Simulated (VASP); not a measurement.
# Vibrations of KTaO3 at several levels of theory, part 2 of 4

How much do the zone-centre frequencies of KTaO3 depend on the functional? The starting structure is a measured crystal structure from the Crystallography Open Database.

VASP 6.6.1.

**2. Modes with LDA (continued)**

Level of this step: LDA; plane waves and PAW (Ta_pv, K_sv, O) (VASP).

OUTCAR, selected parts (step 2):

```text
ion  position               nearest neighbor table
   1  0.000  0.000  0.000-   3 1.98   4 1.98   5 1.98   3 1.98   4 1.98   5 1.98   2 3.43   2 3.43
                             2 3.43   2 3.43   2 3.43   2 3.43   2 3.43   2 3.43
   2  0.500  0.500  0.500-   3 2.80   4 2.80   5 2.80   4 2.80   5 2.80   3 2.80   5 2.80   5 2.80
                             3 2.80   4 2.80   4 2.80   3 2.80   1 3.43   1 3.43   1 3.43   1 3.43
   3  0.000  0.000  0.500-   1 1.98   1 1.98   2 2.80   2 2.80   2 2.80   2 2.80
   4  0.000  0.500  0.000-   1 1.98   1 1.98   2 2.80   2 2.80   2 2.80   2 2.80
   5  0.500  0.000  0.000-   1 1.98   1 1.98   2 2.80   2 2.80   2 2.80   2 2.80

  LATTYP: Found a simple cubic cell.
 ALAT       =     3.9600151627

 Subroutine GETGRP returns: Found 48 space group operations
 (whereof 48 operations were pure point group operations)

The static configuration has the point symmetry O_h .

 Found     20 irreducible k-points:

   k-points           NKPTS =     20   k-points in BZ     NKDIM =     20   number of bands    NBANDS=     25

   dimension x,y,z NGX =    30 NGY =   30 NGZ =   30
   dimension x,y,z NGXF=    60 NGYF=   60 NGZF=   60

   ENCUT  =  520.0 eV  38.22 Ry    6.18 a.u.   7.36  7.36  7.36*2*pi/ulx,y,z

   NELECT =      38.0000    total number of electrons

 k-points in reciprocal lattice and weights: Automatic mesh
   0.00000000  0.00000000  0.00000000       0.005
   0.16666667  0.00000000  0.00000000       0.028
   0.33333333  0.00000000  0.00000000       0.028
   0.50000000  0.00000000  0.00000000       0.014
   0.16666667  0.16666667  0.00000000       0.056
   0.33333333  0.16666667  0.00000000       0.111
   0.50000000  0.16666667  0.00000000       0.056
   0.33333333  0.33333333  0.00000000       0.056
   0.50000000  0.33333333  0.00000000       0.056
[...]
0.50000000  0.50000000  0.33333333       0.028
   0.50000000  0.50000000  0.50000000       0.005

 average (electrostatic) potential at core
       1 -40.9874       2 -32.0184       3 -72.8629       4 -72.8629       5 -72.8629

  Total       -0.0004288     -0.0004288     -0.0004288     -0.0000000     -0.0000000      0.0000000
  in kB       -0.0110619     -0.0110619     -0.0110619     -0.0000000     -0.0000000      0.0000000
  external PRESSURE =      -0.0110619 kB  Pullay stress =       0.0000000 kB

  energy-cutoff  :      520.00
  volume of cell :       62.10
      direct lattice vectors                 reciprocal lattice vectors
     3.960015163  0.000000000  0.000000000     0.252524286  0.000000000  0.000000000
     0.000000000  3.960015163  0.000000000     0.000000000  0.252524286  0.000000000
     0.000000000  0.000000000  3.960015163     0.000000000  0.000000000  0.252524286

 POSITION                                       TOTAL-FORCE (eV/Angst)
 -----------------------------------------------------------------------------------
      0.00000      0.00000      0.00000         0.000000      0.000000      0.000000
      1.98001      1.98001      1.98001         0.000000      0.000000      0.000000
      0.00000      0.00000      1.98001         0.000000      0.000000      0.000000
      0.00000      1.98001      0.00000         0.000000      0.000000      0.000000
      1.98001      0.00000      0.00000         0.000000      0.000000      0.000000
 -----------------------------------------------------------------------------------
    total drift:                                0.000000     -0.000000      0.000000

 MACROSCOPIC STATIC DIELECTRIC TENSOR (including local field effects in DFT)
 ------------------------------------------------------
           5.608134     0.000000    -0.000000
           0.000000     5.608134     0.000000
          -0.000000     0.000000     5.608134
 ------------------------------------------------------

 PIEZOELECTRIC TENSOR (including local field effects)  for field in x, y, z        (C/m^2)
          XX          YY          ZZ          XY          YZ          ZX
  --------------------------------------------------------------------------------
  x     0.00000     0.00000     0.00000     0.00000     0.00000     0.00000
  y     0.00000     0.00000     0.00000     0.00000     0.00000     0.00000
  z     0.00000     0.00000     0.00000     0.00000     0.00000     0.00000

 BORN EFFECTIVE CHARGES (including local field effects) (in |e|, cummulative output)
 ---------------------------------------------------------------------------------
 ion    1
    1     8.85858    -0.00000    -0.00000
    2     0.00000     8.85858    -0.00000
    3     0.00000    -0.00000     8.85858
 ion    2
    1     1.15827     0.00000     0.00000
    2    -0.00000     1.15827    -0.00000
    3     0.00000     0.00000     1.15827
 ion    3
    1    -1.70759    -0.00000    -0.00000
    2     0.00000    -1.70759     0.00000
    3    -0.00000    -0.00000    -6.60167
 ion    4
    1    -1.70759     0.00000    -0.00000
    2     0.00000    -6.60167     0.00000
    3     0.00000    -0.00000    -1.70759
 ion    5
    1    -6.60167     0.00000    -0.00000
    2     0.00000    -1.70759     0.00000
    3    -0.00000     0.00000    -1.70759

 Eigenvectors and eigenvalues of the dynamical matrix
 ----------------------------------------------------

   1 f  =   16.688126 THz   104.854586 2PiTHz  556.655955 cm-1    69.016511 meV
             X         Y         Z           dx          dy          dz
      0.000000  0.000000  0.000000    -0.041521   -0.004751    0.000000
      1.980008  1.980008  1.980008    -0.012594   -0.001441    0.000000
      0.000000  0.000000  1.980008    -0.350306   -0.040082    0.000000
      0.000000  1.980008  0.000000    -0.350306    0.098411    0.000000
      1.980008  0.000000  0.000000     0.860097   -0.040082   -0.000000

   2 f  =   16.688126 THz   104.854586 2PiTHz  556.655955 cm-1    69.016511 meV
             X         Y         Z           dx          dy          dz
      0.000000  0.000000  0.000000     0.004751   -0.041521    0.000000
      1.980008  1.980008  1.980008     0.001441   -0.012594    0.000000
      0.000000  0.000000  1.980008     0.040082   -0.350306   -0.000000
      0.000000  1.980008  0.000000     0.040082    0.860097    0.000000
      1.980008  0.000000  0.000000    -0.098411   -0.350306    0.000000

   3 f  =   16.688126 THz   104.854586 2PiTHz  556.655955 cm-1    69.016511 meV
             X         Y         Z           dx          dy          dz
      0.000000  0.000000  0.000000     0.000000   -0.000000   -0.041792
      1.980008  1.980008  1.980008     0.000000   -0.000000   -0.012676
      0.000000  0.000000  1.980008     0.000000   -0.000000    0.865709
      0.000000  1.980008  0.000000     0.000000    0.000000   -0.352591
      1.980008  0.000000  0.000000    -0.000000   -0.000000   -0.352591

   4 f  =    7.300496 THz    45.870369 2PiTHz  243.518335 cm-1    30.192412 meV
             X         Y         Z           dx          dy          dz
      0.000000  0.000000  0.000000    -0.000000   -0.000000    0.000000
      1.980008  1.980008  1.980008     0.000000    0.000000   -0.000000
      0.000000  0.000000  1.980008     0.008349   -0.086402   -0.000000
      0.000000  1.980008  0.000000    -0.008349   -0.000000   -0.701758
      1.980008  0.000000  0.000000    -0.000000    0.086402    0.701758

   5 f  =    7.300496 THz    45.870369 2PiTHz  243.518335 cm-1    30.192412 meV
             X         Y         Z           dx          dy          dz
      0.000000  0.000000  0.000000     0.000000    0.000000   -0.000000
      1.980008  1.980008  1.980008    -0.000000    0.000000   -0.000000
      0.000000  0.000000  1.980008     0.682777    0.183323    0.000000
      0.000000  1.980008  0.000000    -0.682777   -0.000000   -0.014448
      1.980008  0.000000  0.000000     0.000000   -0.183323    0.014448

   6 f  =    7.300496 THz    45.870369 2PiTHz  243.518335 cm-1    30.192412 meV
             X         Y         Z           dx          dy          dz
      0.000000  0.000000  0.000000     0.000000    0.000000   -0.000000
      1.980008  1.980008  1.980008     0.000000   -0.000000    0.000000
      0.000000  0.000000  1.980008    -0.183702    0.677442    0.000000
      0.000000  1.980008  0.000000     0.183702   -0.000000   -0.085594
      1.980008  0.000000  0.000000    -0.000000   -0.677442    0.085594

   7 f  =    5.452081 THz    34.256434 2PiTHz  181.861841 cm-1    22.547984 meV
             X         Y         Z           dx          dy          dz
      0.000000  0.000000  0.000000     0.006956   -0.019957   -0.230854
      1.980008  1.980008  1.980008    -0.027084    0.077700    0.898812
      0.000000  0.000000  1.980008     0.006689   -0.019191   -0.178811
      0.000000  1.980008  0.000000     0.006689   -0.015458   -0.221990
      1.980008  0.000000  0.000000     0.005388   -0.019191   -0.221990

   8 f  =    5.452081 THz    34.256434 2PiTHz  181.861841 cm-1    22.547984 meV
             X         Y         Z           dx          dy          dz
      0.000000  0.000000  0.000000    -0.227309   -0.045411   -0.002924
      1.980008  1.980008  1.980008     0.885011    0.176804    0.011384
      0.000000  0.000000  1.980008    -0.218581   -0.043667   -0.002265
      0.000000  1.980008  0.000000    -0.218581   -0.035174   -0.002812
      1.980008  0.000000  0.000000    -0.176065   -0.043667   -0.002812

   9 f  =    5.452081 THz    34.256434 2PiTHz  181.861841 cm-1    22.547984 meV
             X         Y         Z           dx          dy          dz
      0.000000  0.000000  0.000000     0.044970   -0.226451    0.020931
      1.980008  1.980008  1.980008    -0.175088    0.881667   -0.081494
      0.000000  0.000000  1.980008     0.043243   -0.217756    0.016213
      0.000000  1.980008  0.000000     0.043243   -0.175400    0.020128
      1.980008  0.000000  0.000000     0.034832   -0.217756    0.020128

  10 f  =    3.048104 THz    19.151804 2PiTHz  101.673815 cm-1    12.605941 meV
             X         Y         Z           dx          dy          dz
      0.000000  0.000000  0.000000     0.065081   -0.049372    0.514407
      1.980008  1.980008  1.980008    -0.024962    0.018937   -0.197303
      0.000000  0.000000  1.980008    -0.064374    0.048835   -0.392523
      0.000000  1.980008  0.000000    -0.064374    0.037674   -0.508815
      1.980008  0.000000  0.000000    -0.049661    0.048835   -0.508815

  11 f  =    3.048104 THz    19.151804 2PiTHz  101.673815 cm-1    12.605941 meV
             X         Y         Z           dx          dy          dz
      0.000000  0.000000  0.000000    -0.299000   -0.426470   -0.003103
      1.980008  1.980008  1.980008     0.114683    0.163574    0.001190
      0.000000  0.000000  1.980008     0.295750    0.421834    0.002368
      0.000000  1.980008  0.000000     0.295750    0.325422    0.003070
      1.980008  0.000000  0.000000     0.228155    0.421834    0.003070

  12 f  =    3.048104 THz    19.151804 2PiTHz  101.673815 cm-1    12.605941 meV
             X         Y         Z           dx          dy          dz
      0.000000  0.000000  0.000000     0.421487   -0.294912   -0.081630
      1.980008  1.980008  1.980008    -0.161663    0.113115    0.031310
      0.000000  0.000000  1.980008    -0.416905    0.291706    0.062289
      0.000000  1.980008  0.000000    -0.416905    0.225035    0.080743
      1.980008  0.000000  0.000000    -0.321619    0.291706    0.080743

  13 f/i=    0.011648 THz     0.073189 2PiTHz    0.388548 cm-1     0.048174 meV
             X         Y         Z           dx          dy          dz
      0.000000  0.000000  0.000000     0.132551    0.077643    0.805995
      1.980008  1.980008  1.980008     0.061578    0.036070    0.374437
      0.000000  0.000000  1.980008     0.039757    0.023288    0.241314
      0.000000  1.980008  0.000000     0.039757    0.023246    0.241749
      1.980008  0.000000  0.000000     0.039686    0.023288    0.241749

  14 f/i=    0.011648 THz     0.073189 2PiTHz    0.388548 cm-1     0.048174 meV
             X         Y         Z           dx          dy          dz
      0.000000  0.000000  0.000000     0.364754   -0.734890    0.010807
      1.980008  1.980008  1.980008     0.169452   -0.341404    0.005021
      0.000000  0.000000  1.980008     0.109404   -0.220422    0.003236
      0.000000  1.980008  0.000000     0.109404   -0.220025    0.003241
      1.980008  0.000000  0.000000     0.109207   -0.220422    0.003241

  15 f/i=    0.011648 THz     0.073189 2PiTHz    0.388548 cm-1     0.048174 meV
             X         Y         Z           dx          dy          dz
      0.000000  0.000000  0.000000     0.722918    0.356559   -0.153236
      1.980008  1.980008  1.980008     0.335842    0.165645   -0.071188
      0.000000  0.000000  1.980008     0.216831    0.106946   -0.045879
      0.000000  1.980008  0.000000     0.216831    0.106753   -0.045961
      1.980008  0.000000  0.000000     0.216441    0.106946   -0.045961

 MACROSCOPIC STATIC DIELECTRIC TENSOR IONIC CONTRIBUTION
 ------------------------------------------------------
         158.925377     0.000000     0.000000
           0.000000   158.925377    -0.000000
           0.000000    -0.000000   158.925377
 ------------------------------------------------------

 ELASTIC MODULI CONTR FROM IONIC RELAXATION (kBar)
 Direction    XX          YY          ZZ          XY          YZ          ZX
 --------------------------------------------------------------------------------
 XX           0.0000      0.0000      0.0000      0.0000      0.0000      0.0000
 YY           0.0000      0.0000      0.0000      0.0000      0.0000      0.0000
 ZZ           0.0000      0.0000      0.0000      0.0000      0.0000      0.0000
 XY           0.0000      0.0000      0.0000      0.0000      0.0000      0.0000
 YZ           0.0000      0.0000      0.0000      0.0000      0.0000      0.0000
 ZX           0.0000      0.0000      0.0000      0.0000      0.0000      0.0000
 --------------------------------------------------------------------------------

 PIEZOELECTRIC TENSOR IONIC CONTR  for field in x, y, z        (C/m^2)
          XX          YY          ZZ          XY          YZ          ZX
  --------------------------------------------------------------------------------
  x     0.00000     0.00000     0.00000     0.00000     0.00000     0.00000
  y     0.00000     0.00000     0.00000     0.00000     0.00000     0.00000
  z     0.00000     0.00000     0.00000     0.00000     0.00000     0.00000
```

Energies printed during the response cycles are not total energies of the cell.

LDA: the zone-centre modes are T1u (3) 556.7, T2u 243.5, T1u (2) 181.9, T1u (1) 101.7 cm⁻¹.

**3. Modes with LDA at the measured cell**

A relaxation of the atoms in the fixed cell, not shown, had nothing to move.

Contents of INCAR:

```
SYSTEM = KTaO3
PREC = Accurate
ENCUT = 520
EDIFF = 1E-08
NELM = 100
ISMEAR = 0
SIGMA = 0.03
LREAL = .FALSE.
ALGO = Normal
GGA = CA
NBANDS = 25
LORBIT = 11
LWAVE = .FALSE.
LCHARG = .FALSE.
KPAR = 4
IBRION = 8
LEPSILON = .TRUE.
ISIF = 2
```

Contents of POSCAR:

```
KTaO3
1.0
    3.9883000000      0.0000000000      0.0000000000
    0.0000000000      3.9883000000      0.0000000000
    0.0000000000      0.0000000000      3.9883000000
Ta K O
1 1 3
Direct
    0.0000000000      0.0000000000      0.0000000000
    0.5000000000      0.5000000000      0.5000000000
    0.0000000000      0.0000000000      0.5000000000
    0.0000000000      0.5000000000      0.0000000000
    0.5000000000      0.0000000000      0.0000000000
```

Contents of KPOINTS:

```
Automatic mesh
0
Gamma
6 6 6
0 0 0
```

The projector-augmented-wave data sets are Ta_pv, K_sv and O (LDA family, release 64).

Started as:

```console
$ mpirun -np 4 vasp_std
```

Log:

```text
[... set-up lines as in an earlier step ...]
 entering main loop
       N       E                     dE             d eps       ncg     rms          rms(c)
DAV:   1     0.330382073488E+03    0.33038E+03   -0.21159E+04  1000   0.152E+03
DAV:   2    -0.331307043998E+02   -0.36351E+03   -0.35295E+03  1171   0.435E+02
DAV:   3    -0.526910637296E+02   -0.19560E+02   -0.19486E+02  1454   0.986E+01
DAV:   4    -0.533518215613E+02   -0.66076E+00   -0.65977E+00  1656   0.126E+01
[...]
DAV:  13    -0.450406525540E+02    0.55055E-06   -0.32059E-06  1326   0.149E-02    0.338E-03
DAV:  14    -0.450406525275E+02    0.26554E-07   -0.41235E-07  1566   0.424E-03    0.127E-03
DAV:  15    -0.450406525287E+02   -0.12501E-08   -0.32095E-08  1102   0.131E-03
   1 F= -.45040653E+02 E0= -.45040653E+02  d E =-.596317E-18
 Linear response reoptimize wavefunctions to high precision
DAV:   1    -0.450406525270E+02    0.16898E-08   -0.13022E-08  1372   0.685E-04
DAV:   2    -0.450406525271E+02   -0.67757E-10   -0.32371E-10   781   0.137E-04
 Linear response G [H, r] |phi>, progress :
  Direction:   1
[...]
RMM:  34    -0.362556559735E+00   -0.14879E-07   -0.74973E-07  7396   0.663E-04    0.366E-06
 first order change of Fermi-energy  -0.66371E+00
 force on displaced ion       3 direction 1 :  -4.477   0.000   0.000
 Born effective charge ion    3 direction 1 :  -1.706   0.000   0.000
 Linear response progress:
  Degree of freedom:   4/  4
       N       E                     dE             d eps       ncg     rms          rms(c)
RMM:   1    -0.377426788957E+00   -0.37743E+00    0.30469E-01  3896   0.286E+00
RMM:   2    -0.368913611405E+00    0.85132E-02   -0.10560E-02  3350   0.516E-01    0.198E-01
RMM:   3    -0.369989636820E+00   -0.10760E-02   -0.32095E-03  3187   0.239E-01    0.107E-01
RMM:   4    -0.371696776392E+00   -0.17071E-02   -0.12059E-03  3339   0.151E-01    0.371E-02
[...]
RMM:  40    -0.372020524721E+00   -0.49150E-07   -0.11780E-06  4501   0.692E-04    0.145E-06
RMM:  41    -0.372020525522E+00   -0.80081E-09   -0.50726E-07  4500   0.692E-04    0.173E-06
RMM:  42    -0.372020497253E+00    0.28269E-07   -0.14779E-06  4469   0.691E-04    0.156E-06
 first order change of Fermi-energy   0.51368E+00
 force on displaced ion       3 direction 3 :  -0.000  -0.000 -11.383
 Born effective charge ion    3 direction 3 :   0.000   0.000  -6.643
 Born effective charges drift removed
 Linear response finished
```

Wall time 4.7 min (4 MPI ranks of AMD EPYC 9R14 (Zen 4), shared host); peak memory 1.8 GiB; 19 min of CPU time.

OUTCAR, selected parts (step 3):

```text
  Total       -1.7563534     -1.7563534     -1.7563534      0.0000000     -0.0000000      0.0000000
  in kB      -44.3566807    -44.3566807    -44.3566807      0.0000000     -0.0000000      0.0000000
  external PRESSURE =     -44.3566807 kB  Pullay stress =       0.0000000 kB

 POSITION                                       TOTAL-FORCE (eV/Angst)
 -----------------------------------------------------------------------------------
      0.00000      0.00000      0.00000         0.000000      0.000000      0.000000
      1.99415      1.99415      1.99415         0.000000      0.000000      0.000000
      0.00000      0.00000      1.99415         0.000000      0.000000      0.000000
      0.00000      1.99415      0.00000         0.000000      0.000000      0.000000
      1.99415      0.00000      0.00000         0.000000      0.000000      0.000000
 -----------------------------------------------------------------------------------
    total drift:                                0.000000     -0.000000      0.000000

 MACROSCOPIC STATIC DIELECTRIC TENSOR (including local field effects in DFT)
 ------------------------------------------------------
           5.653911    -0.000000    -0.000000
          -0.000000     5.653911    -0.000000
           0.000000     0.000000     5.653911
 ------------------------------------------------------

 MACROSCOPIC STATIC DIELECTRIC TENSOR IONIC CONTRIBUTION
 ------------------------------------------------------
         508.100828    -0.000000     0.000000
          -0.000000   508.100828     0.000000
           0.000000     0.000000   508.100828
 ------------------------------------------------------

[... 1 part as in an earlier step ...]

[... 1 further part left out ...]
```

With LDA at the measured cell the modes are T1u (3) 526.3, T2u 251.5, T1u (2) 173.3, T1u (1) 59.3 cm⁻¹; the largest shift is -42.4 cm⁻¹, in T1u (1), from LDA.

**A fault in the set-up: too coarse a k mesh for the modes**

The reference modes, of the phonon run of KTaO3 at LDA with ENCUT = 520, a 6×6×6 mesh, EDIFF = 1e-08 and a volume of 12.42 Å³ an atom, come from a 6×6×6 mesh. Force constants can need a much denser mesh than the energy does, above all for a soft mode, which is a small difference of large terms, or where a displacement moves states near the Fermi level. VASP doesn't warn of that.

Below, "first run" is the phonon run of KTaO3 at LDA with ENCUT = 520, a 6×6×6 mesh, EDIFF = 1e-08 and a volume of 12.42 Å³ an atom. The reruns have denser meshes, and leave the response to a field out to save time. Changes from the first run's INCAR to the rerun's:

```diff
-KPAR = 4
+KPAR = 2
-LEPSILON = .TRUE.
```

The rerun's KPOINTS:

```
Automatic mesh
0
Gamma
14 14 14
0 0 0
```

KPAR sets how the ranks divide the work, and VASP may round the number of bands up to suit it. The runs side by side (optical modes are numbered from each first run's own lowest and followed by their patterns; imaginary ones are negative):

| run | k mesh | optical mode 1 (cm⁻¹) | optical mode 4 (cm⁻¹) | optical mode 7 (cm⁻¹) | wall time |
| --- | --- | --- | --- | --- | --- |
| first run | 6×6×6 | 101.7 | 181.9 | 243.5 | 4 min on 4 ranks |
| the same again | 6×6×6 | 101.7 | 181.8 | 243.5 | 4.8 min on 4 ranks |
| test | 8×8×8 | 108.9 | 182.2 | 245.8 | 3.4 min on 4 ranks |
| test | 10×10×10 | 109.7 | 182.5 | 246.0 | 7.3 min on 4 ranks |
| rerun | 14×14×14 | 109.7 | 182.2 | 246.1 | 7.8 min on 8 ranks |

The last three rows agree within 0.8 cm⁻¹, so the tabulated values have converged to about that. The first run was on 4 MPI ranks of AMD EPYC 9R14 (Zen 4), shared host. The later ones used another build of VASP 6.6.1, on AMD EPYC (Zen 3 and Zen 4) in virtual machines on shared hosts, so their times compare only roughly.

The following had the same fault, and got the rerun's setting too:

| run | quantity | first | rerun | wall time of the rerun |
| --- | --- | --- | --- | --- |
| LDA phonon run, POSCAR's first vector 3.988 Å (step 3) | optical mode 1 (cm⁻¹) | 59.3 | 72.4 | 8.5 min on 8 ranks |

Optical mode 1 goes from 101.7 to 109.7 cm⁻¹ (+7.9 %). The rerun replaces the reference's values. Runs above that weren't repeated still carry their own mesh's error, and shouldn't be taken as converged.

[end of part 2 of 4]

[Lines on the potential files, build, host, timing and source positions are cut from VASP's logs without a mark.]

[Logs are printed without paths, hosts, clocks, repeated set-up lines and the standing remarks that a program may print on its own settings, such as how far it seeks lower states.]

[Hosts, paths, dates, database ids (printed as entryN), source tags and the programs' standing remarks are cut or masked in the printed files.]
